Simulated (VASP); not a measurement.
The system is S.

```
CELL_PARAMETERS angstrom
6.07853 0.00000 0.00000
0.00000 6.07853 0.00000
0.00000 0.00000 6.07853
ATOMIC_POSITIONS crystal
S 0.50000 0.50000 0.50000
S 0.00000 0.00000 0.00000
S 0.25000 0.00000 0.50000
S 0.50000 0.25000 0.00000
S 0.50000 0.75000 0.00000
S 0.75000 0.00000 0.50000
S 0.00000 0.50000 0.75000
S 0.00000 0.50000 0.25000
```

- Program: VASP 6.6.1
- Task: relaxation of cell and atoms
- Functional: r2SCAN
- Potentials or basis: VASP PAW PBE potentials, release 64 (S)
- Cutoff: 600 eV
- k mesh: 4 × 4 × 4
- Occupations: gaussian, width 0.1 eV
- Spin: no spin polarisation

At the start: pressure -12.7 GPa; volume 28.07 Å³/atom.

**Question.** How do energy, volume and symmetry change on relaxing?

**Answer.** Over 5 steps the energy falls by 772.2 meV/atom and the volume is 16.40 Å³/atom (-41.6 %); space group Pm-3n (No. 223, to 0.1 Å) before and after.

The path:
```
step  energy change (eV)  largest force (eV/Å)  pressure (GPa)  volume (Å³)
   1              0.0000                0.0000          -12.65       224.59
   2             -5.0583                0.0000          -10.32       159.97
   3             -6.1447                0.0000           -2.41       135.25
   4             -6.1745                0.0000            0.84       129.60
   5             -6.1779                0.0000           -0.13       131.17
```

Final structure:
```
CELL_PARAMETERS angstrom
5.08098 0.00000 0.00000
0.00000 5.08098 0.00000
0.00000 0.00000 5.08098
ATOMIC_POSITIONS crystal
S 0.50000 0.50000 0.50000
S 0.00000 0.00000 0.00000
S 0.25000 0.00000 0.50000
S 0.50000 0.25000 0.00000
S 0.50000 0.75000 0.00000
S 0.75000 0.00000 0.50000
S 0.00000 0.50000 0.75000
S 0.00000 0.50000 0.25000
```

Caveat: the volume moved by over 15 % at a fixed basis, so the end points are rough; the highest band isn't always empty, so the run may have too few bands; the PAW data sets were made with another functional, which shifts forces and pressure a little.

Run time: the r2SCAN cell relaxation behind this (8 atoms in its input) took 33 min on one MPI rank of Intel Xeon Platinum 8375C (Ice Lake). Launch command: `mpirun -np 1 vasp_std > vasp.out`. The host was shared, so the time is rough.

Checking the settings:

The output of the VASP run above holds a warning:

```
Your highest band is occupied at some k-points! Unless you are
performing a calculation for an insulator or semiconductor, without
unoccupied bands, you have included TOO FEW BANDS!! Please increase
the parameter NBANDS in file INCAR to ensure that the highest band
is unoccupied at all k-points. It is always recommended to include
a few unoccupied bands to accelerate the convergence of
molecular-dynamics runs (even for insulators or semiconductors),
since the presence of unoccupied bands improves wavefunction
prediction and helps to suppress 'band-crossings'.
```

With 29 bands the highest one wasn't always empty. A run without an empty band can't tell whether further states should be occupied, and if they should, its results are off.

The run was repeated with this line in the INCAR, and nothing else changed:

```
NBANDS = 41
```

The warning no longer appears.

|  | first run | second run |
| --- | --- | --- |
| energy per atom, σ → 0 (eV) | -6.5586 | -6.5631 |
| relaxed volume per atom (Å³) | 16.40 | 16.37 |
| relaxed length of the first cell vector (Å) | 5.081 | 5.078 |

With the change the energy per atom falls by 0.0045 eV. As far as this setting goes, the second run's values are the better ones. But the second run ends far from its input cell, whose plane waves it kept, so it should be relaxed again from there. The other settings and the input cell are as before, and weren't tested.

Both runs used VASP 6.6.1, the later one in a build with local bug fixes that don't change this comparison. The second took 17 min on one core of an Intel Xeon 6975P-C, on a shared host.
